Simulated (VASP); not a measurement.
**GW on C (Diamond)**

Wanted: how far GW moves the Kohn-Sham levels of C (Diamond). The cell has space group Fd-3m. The start is a cell from a database of measured crystal structures.

Program: VASP 6.6.1. Level of theory: PBE; plane waves and PAW (C_GW), in the first sound run; inputs show where later runs differ. Results are calculated unless marked as measured.

Report form: the programs' logs are mostly left out.

### 1. The structure

It takes space group Fd-3m (No. 227, cubic). The conventional cell has a = 3.567 Å, b = 3.567 Å, c = 3.567 Å, α = 90.00°, β = 90.00°, γ = 90.00°. C has 4 C at 1.54 Å nearest.

### 2. Empty bands, functional PBE

ALGO = Exact makes the empty bands from the converged ground state in one step. LOPTICS writes the k-derivatives of the orbitals (WAVEDER), which give the long-wavelength limit of the screening.

Contents of INCAR:

```
SYSTEM = C
PREC = Accurate
ENCUT = 440
ISMEAR = 0
SIGMA = 0.01
LREAL = .FALSE.
GGA = PE
NBANDS = 80
ALGO = Exact
NELM = 1
LWAVE = .TRUE.
LCHARG = .FALSE.
LOPTICS = .TRUE.
NEDOS = 1000
CSHIFT = 0.1
```

Contents of POSCAR:

```
C
1.0
    0.0000000000      1.7833700000      1.7833700000
    1.7833700000      0.0000000000      1.7833700000
    1.7833700000      1.7833700000      0.0000000000
C
2
Direct
    0.7500000000      0.7500000000      0.7500000000
    0.5000000000      0.5000000000      0.5000000000
```

Contents of KPOINTS:

```
Automatic mesh
0
Gamma
6 6 6
0 0 0
```

PAW data sets: C_GW (PBE family, release 64).

Started as:

```sh
> mpirun -np 8 vasp_std
```

The job ended after 1.6 s (8 MPI ranks of AMD EPYC 7R43, shared host; peak memory 0.58 GiB; 7.5 s of CPU time).

The gap is read on the k-mesh alone, so it is an upper bound where the band edges lie off the mesh.

A gap read on the k-mesh alone can miss the band edges.

Numbers from this step:

| Property | Result |
| --- | --- |
| gap on the k-mesh | 4.154 eV |
| least direct gap on the k-mesh | 5.592 eV |

WAVECAR now holds 80 bands for 8 electrons. Its independent-particle dielectric tensor has xx, yy, zz = 6.3, 6.3, 6.3 on this mesh, which isn't tested for convergence in mesh or bands and lacks local fields.

### 3. evGW0

This step: evGW0 on PBE; plane waves and PAW (C_GW) (VASP 6.6.1).

The lowest NBANDSGW levels in G are updated for four passes while W stays fixed, so the result depends less on the starting levels.

Contents of INCAR:

```
SYSTEM = C
PREC = Accurate
ENCUT = 440
ISMEAR = 0
SIGMA = 0.01
LREAL = .FALSE.
GGA = PE
NBANDS = 80
ALGO = EVGW0
NELMGW = 4
ENCUTGW = 200
NOMEGA = 64
PRECFOCK = Fast
NBANDSGW = 16
LWAVE = .FALSE.
LCHARG = .FALSE.
```

POSCAR is that of step 2.

KPOINTS is that of step 2.

Started as:

```sh
> mpirun -np 8 vasp_std
```

It took 99 s on 8 MPI ranks; peak memory 0.85 GiB.

Numbers from this step:

```yaml
quasiparticle_gap_on_the_mesh: 5.673 eV
smallest_direct_quasiparticle_gap_on_the_mesh: 7.555 eV
gap_of_the_starting_orbitals_on_the_mesh: 4.154 eV
```

QP gap by iteration, by row:

```csv
iteration,gap (eV),direct gap (eV)
1,5.497,7.341
2,5.651,7.529
3,5.671,7.552
4,5.673,7.555
```

GW takes the gap from 4.154 to 5.673 eV. The value holds for 80 bands, ENCUTGW = 200 eV and this mesh, and isn't shown to be converged in them.

### 4. evGW

This step: evGW on PBE; plane waves and PAW (C_GW) (VASP 6.6.1).

The levels are updated in both G and W; wider gaps weaken the screening and open the gap further.

Changes to INCAR since step 3:

```diff
@@ -8,3 +8,3 @@
 NBANDS = 80
-ALGO = EVGW0
+ALGO = EVGW
 NELMGW = 4
```

POSCAR is that of step 3.

KPOINTS is that of step 3.

Started as:

```sh
> mpirun -np 8 vasp_std
```

Run time: 1.7 min. Hardware: 8 MPI ranks; peak memory 0.85 GiB; 13 min of CPU time.

This step gave:

```
quasiparticle gap on the mesh                 : 5.918 eV
smallest direct quasiparticle gap on the mesh : 7.817 eV
```

QP gap by iteration, by row:

```csv
iteration,gap (eV),direct gap (eV)
1,5.497,7.341
2,5.819,7.707
3,5.898,7.795
4,5.918,7.817
```

GW takes the gap from 4.154 to 5.918 eV. That is +245 meV against evGW0 on PBE. The last pass still moved it by +20 meV. The value holds for 80 bands, ENCUTGW = 200 eV and this mesh, and isn't shown to be converged in them.

### 5. QPGW0

This step: QPGW0 on PBE; plane waves and PAW (C_GW) (VASP 6.6.1).

Here the orbitals are updated too, by diagonalising a Hermitian self-energy in the bands up to NBANDSGW.

Changes to INCAR since step 4:

```diff
@@ -8,3 +8,3 @@
 NBANDS = 80
-ALGO = EVGW
+ALGO = QPGW0
 NELMGW = 4
@@ -13,3 +13,3 @@
 PRECFOCK = Fast
-NBANDSGW = 16
+NBANDSGW = 24
 LWAVE = .FALSE.
```

POSCAR is that of step 4.

KPOINTS is that of step 4.

Started as:

```sh
> mpirun -np 8 vasp_std
```

Wall time 6.6 min (8 MPI ranks); peak memory 1.2 GiB.

Numbers from this step:

```
quasiparticle gap on the mesh                 : 5.734 eV
smallest direct quasiparticle gap on the mesh : 7.558 eV
```

QP gap by iteration, by row:

```csv
iteration,gap (eV),direct gap (eV)
1,5.535,7.424
2,5.649,7.522
3,5.696,7.533
4,5.734,7.558
```

GW takes the gap from 4.154 to 5.734 eV. That is +61 meV against evGW0 on PBE. The last pass still moved it by +38 meV. The value holds for 80 bands, ENCUTGW = 200 eV and this mesh, and isn't shown to be converged in them.

### 6. Orbitals for another starting point

This step: PBE; plane waves and PAW (C_GW) (VASP 6.6.1).

A hybrid converges faster from good orbitals, so a cheap PBE run writes WAVECAR first.

Contents of INCAR:

```
SYSTEM = C
PREC = Accurate
ENCUT = 440
EDIFF = 1E-05
NELM = 100
ISMEAR = 0
SIGMA = 0.01
LREAL = .FALSE.
ALGO = Normal
GGA = PE
NBANDS = 10
LORBIT = 11
LWAVE = .TRUE.
LCHARG = .FALSE.
KPAR = 8
```

POSCAR is that of step 5.

KPOINTS is that of step 5.

Started as:

```sh
> mpirun -np 8 vasp_std
```

Elapsed: 1.2 s, on 8 MPI ranks; peak memory 0.54 GiB; 4.9 s of CPU time.

This step gave:

| Property | Result |
| --- | --- |
| free energy (TOTEN) | -18.16 eV |
| Fermi energy | 9.875 eV |
| pressure | -3.854 GPa |

The run ends at a pressure of -3.85 GPa.

### 7. Another starting point

This step: HSE06; plane waves and PAW (C_GW) (VASP 6.6.1).

To see how much the result owes to its start, the ground state is made again with HSE06. EDIFF is tight for accurate orbitals, and a narrow smearing avoids fractional occupations.

Contents of INCAR:

```
SYSTEM = C
PREC = Accurate
ENCUT = 440
EDIFF = 1E-08
NELM = 100
ISMEAR = 0
SIGMA = 0.01
LREAL = .FALSE.
ALGO = Normal
LHFCALC = .TRUE.
AEXX = 0.25
GGA = PE
HFSCREEN = 0.2
LASPH = .TRUE.
NBANDS = 10
PRECFOCK = Fast
LORBIT = 11
LWAVE = .TRUE.
LCHARG = .FALSE.
KPAR = 8
```

POSCAR is that of step 6.

KPOINTS is that of step 6.

The WAVECAR or CHGCAR of an earlier step is read.

Started as:

```sh
> mpirun -np 8 vasp_std
```

Run time: 18 s. Hardware: 8 MPI ranks; peak memory 1.4 GiB; 2.3 min of CPU time.

The PAW data sets were made with PBE, which is usual practice but a small mismatch for other functionals.

This step gave:

* free energy (TOTEN): -21.08 eV
* Fermi energy: 9.292 eV
* gap on the k-mesh: 5.346 eV
* least direct gap on the k-mesh: 7.003 eV

### 8. Empty bands, functional HSE06

The next step needs empty bands that the ground-state run didn't converge, so the Hamiltonian is diagonalised exactly for NBANDS bands, in a single step. LOPTICS writes the k-derivatives of the orbitals (WAVEDER), which give the long-wavelength limit of the screening.

Contents of INCAR:

```
SYSTEM = C
PREC = Accurate
ENCUT = 440
ISMEAR = 0
SIGMA = 0.01
LREAL = .FALSE.
LHFCALC = .TRUE.
AEXX = 0.25
GGA = PE
HFSCREEN = 0.2
LASPH = .TRUE.
NBANDS = 80
PRECFOCK = Fast
ALGO = Exact
NELM = 1
LWAVE = .TRUE.
LCHARG = .FALSE.
LOPTICS = .TRUE.
NEDOS = 1000
CSHIFT = 0.1
```

POSCAR is that of step 7.

KPOINTS is that of step 7.

The WAVECAR or CHGCAR of an earlier step is read.

Started as:

```sh
> mpirun -np 8 vasp_std
```

It took 74 s on 8 MPI ranks; peak memory 1.5 GiB.

### 9. G0W0

This step: G0W0 on HSE06; plane waves and PAW (C_GW) (VASP 6.6.1).

G0W0 keeps orbitals and screening fixed and shifts each of the lowest NBANDSGW levels once.

Contents of INCAR:

```
SYSTEM = C
PREC = Accurate
ENCUT = 440
ISMEAR = 0
SIGMA = 0.01
LREAL = .FALSE.
LHFCALC = .TRUE.
AEXX = 0.25
GGA = PE
HFSCREEN = 0.2
LASPH = .TRUE.
NBANDS = 80
PRECFOCK = Fast
ALGO = EVGW0
NELMGW = 1
ENCUTGW = 200
NOMEGA = 64
NBANDSGW = 16
LWAVE = .FALSE.
LCHARG = .FALSE.
```

POSCAR is that of step 8.

KPOINTS is that of step 8.

The WAVECAR or CHGCAR of an earlier step is read.

Started as:

```sh
> mpirun -np 8 vasp_std
```

Run time: 30 s. Hardware: 8 MPI ranks; peak memory 1.6 GiB.

Numbers from this step:

```yaml
quasiparticle_gap_on_the_mesh: 5.916 eV
smallest_direct_quasiparticle_gap_on_the_mesh: 7.815 eV
gap_of_the_starting_orbitals_on_the_mesh: 5.346 eV
```

GW takes the gap from 5.346 to 5.916 eV. That is +419 meV against the one-shot pass on PBE. The value holds for 80 bands, ENCUTGW = 200 eV and this mesh, and isn't shown to be converged in them.

### 10. Summary

This step: GW series: evGW0 on PBE, evGW on PBE, QPGW0 on PBE, G0W0 on HSE06; plane waves and PAW (VASP 6.6.1).

No new run; the numbers come from the runs before.

Cost is wall time times ranks on a shared host, with the step that makes the empty bands. GW runs:

```csv
level,bands,ENCUTGW (eV),NOMEGA,k mesh,starting gap (eV),quasiparticle gap (eV),direct gap (eV),cost (core minutes)
evGW0 on PBE,80,200,64,6x6x6,4.154,5.673,7.555,13.41
evGW on PBE,80,200,64,6x6x6,4.154,5.918,7.817,13.68
QPGW0 on PBE,80,200,64,6x6x6,4.154,5.734,7.558,52.63
G0W0 on HSE06,80,200,64,6x6x6,5.346,5.917,7.815,13.87
```

### 11. Outcome

```yaml
evgw0_on_pbe_80_bands_encutgw_200_ev_nomega_64_mesh_6x6x6: 4.154 → 5.673 eV
evgw_on_pbe_80_bands_encutgw_200_ev_nomega_64_mesh_6x6x6: 4.154 → 5.918 eV
qpgw0_on_pbe_80_bands_encutgw_200_ev_nomega_64_mesh_6x6x6: 4.154 → 5.734 eV
g0w0_on_hse06_80_bands_encutgw_200_ev_nomega_64_mesh_6x6x6: 5.346 → 5.916 eV
```

evGW0 gives a quasiparticle gap of 5.673 eV on the mesh, 1.52 eV over the PBE gap on the same mesh. Over the final values of the levels run here the gap spans 5.67 to 5.92 eV. In evGW0 the first pass, which is the one-shot result, gives 5.497 eV and pass 4 gives 5.673 eV; the last pass changed the gap by +3 meV, so the loop is converged. In evGW the first pass, which is the one-shot result, gives 5.497 eV and pass 4 gives 5.918 eV; the last pass changed the gap by +20 meV, so more passes would move it further. In QPGW0 the first pass gives 5.535 eV and pass 4 gives 5.734 eV; the last pass changed the gap by +38 meV, so more passes would move it further. One-shot gaps: 5.497 eV from PBE and 5.917 eV from HSE06. The starting gaps span 1.19 eV and the one-shot gaps 0.42 eV. Bands, response cutoff and mesh weren't tested for convergence, and band edges off the mesh aren't seen. Not tabulated here, as repeats of values shown or as unfit to read for their mesh, reference level or band range: eps2 curves (empty bands); eps1 curves and static values (empty bands); gaps (empty bands).

### A fault in the set-up: too few frequencies

One setting of the run of step 3 needs a second look, although the log doesn't warn of it: the frequency grid. With NOMEGA = 64 and the range left to VASP, the grid reaches 329 eV, and near 10 eV its points lie 0.76 eV apart. Unless CSHIFT is set, fewer frequencies also mean a wider broadening of the response, and a wide broadening shifts the quasiparticle levels.

The cure is more frequencies, with the end of the grid's dense part (OMEGAMAX) set by hand. CSHIFT is fixed as well, or the broadening would change with every grid. After a fresh ground state and empty bands, the GW step runs with these changes:

```diff
-NOMEGA = 64
+NOMEGA = 384
+MAXMEM = 1400
+OMEGAMAX = 30
+CSHIFT = 0.2
```

MAXMEM only caps each rank's memory. All runs of the test:

| run | NOMEGA | OMEGAMAX (eV) | CSHIFT (eV) | spacing near 10 eV (eV) | gap (eV) | wall time |
| --- | --- | --- | --- | --- | --- | --- |
| first run | 64 | default | default | 0.76 | 5.673 | 99 s |
| the same again | 64 | default | default | 0.76 | 5.673 | 1.7 min |
| test | 192 | 30 | 0.4 | 0.30 | 5.670 | 1.8 min |
| test | 192 | 30 | 0.2 | 0.30 | 5.661 | 1.7 min |
| rerun | 384 | 30 | 0.2 | 0.15 | 5.662 | 2 min |

Doubling the grid from 192 to 384 points moves the gap by 1 meV. Halving the broadening from 0.4 to 0.2 eV moves it by 10 meV. So the frequency integration is now good to about 0.02 eV. Differences are taken before rounding. The first run was on 8 MPI ranks of AMD EPYC 7R43 (Zen 3), shared host. The new runs used another build of VASP 6.6.1, on 8 MPI ranks of AMD EPYC (Zen 3) in a virtual machine, shared host.

Each of these GW runs was repeated in this way:

| run | first gap (eV) | rerun (eV) | change (eV) | direct gap (eV) | NOMEGA | last doubling (eV) | wall time, on various hosts |
| --- | --- | --- | --- | --- | --- | --- | --- |
| evGW0 on PBE (step 3) | 5.673 | 5.662 | -0.011 | 7.555 → 7.543 | 64 → 384 | +0.001 | 99 s (8 ranks) → 2 min (8 ranks) |
| evGW on PBE (step 4) | 5.918 | 5.915 | -0.003 | 7.817 → 7.814 | 64 → 384 | -0.002 | 1.7 min (8 ranks) → 2.3 min (8 ranks) |
| QPGW0 on PBE (step 5) | 5.734 | 5.606 | -0.128 | 7.558 → 7.283 | 64 → 768 | -0.015 | 6.6 min (8 ranks) → 6.5 min (8 ranks) |
| G0W0 on HSE06 (step 9) | 5.916 | 5.910 | -0.007 | 7.815 → 7.810 | 64 → 384 | -0.002 | 30 s (8 ranks) → 32 s (8 ranks) |

The gaps move by -0.128 to -0.003 eV. The reruns' values replace the first ones, but for the doubts below. Anything else that rests on VASP's first quasiparticle levels still carries the first grid's error. The reruns keep the bands, response cutoff and k mesh of the first, so they say nothing about convergence in those.

- QPGW0 on PBE (step 5). Iterated levels are sensitive to grid and broadening: over the finer runs of its series the gap ranges from 5.61 to 5.77 eV and the direct gap from 7.08 to 7.53 eV, so the rerun's is at least that uncertain. The last of its 4 passes still moves the gap by 0.04 eV, so it hasn't reached self-consistency.

[Lines on the potential files, build, host, timing and source positions are cut from VASP's logs without a mark.]

[Logs are printed without paths, hosts, clocks, repeated set-up lines and the standing remarks that a program may print on its own settings, such as how far it seeks lower states.]

[Hosts, paths, dates, database ids (printed as entryN), source tags and the programs' standing remarks are cut or masked in the printed files.]

[Pressures printed for these runs are not shown converged in the cutoff: they can be off by several GPa and have the wrong sign.]
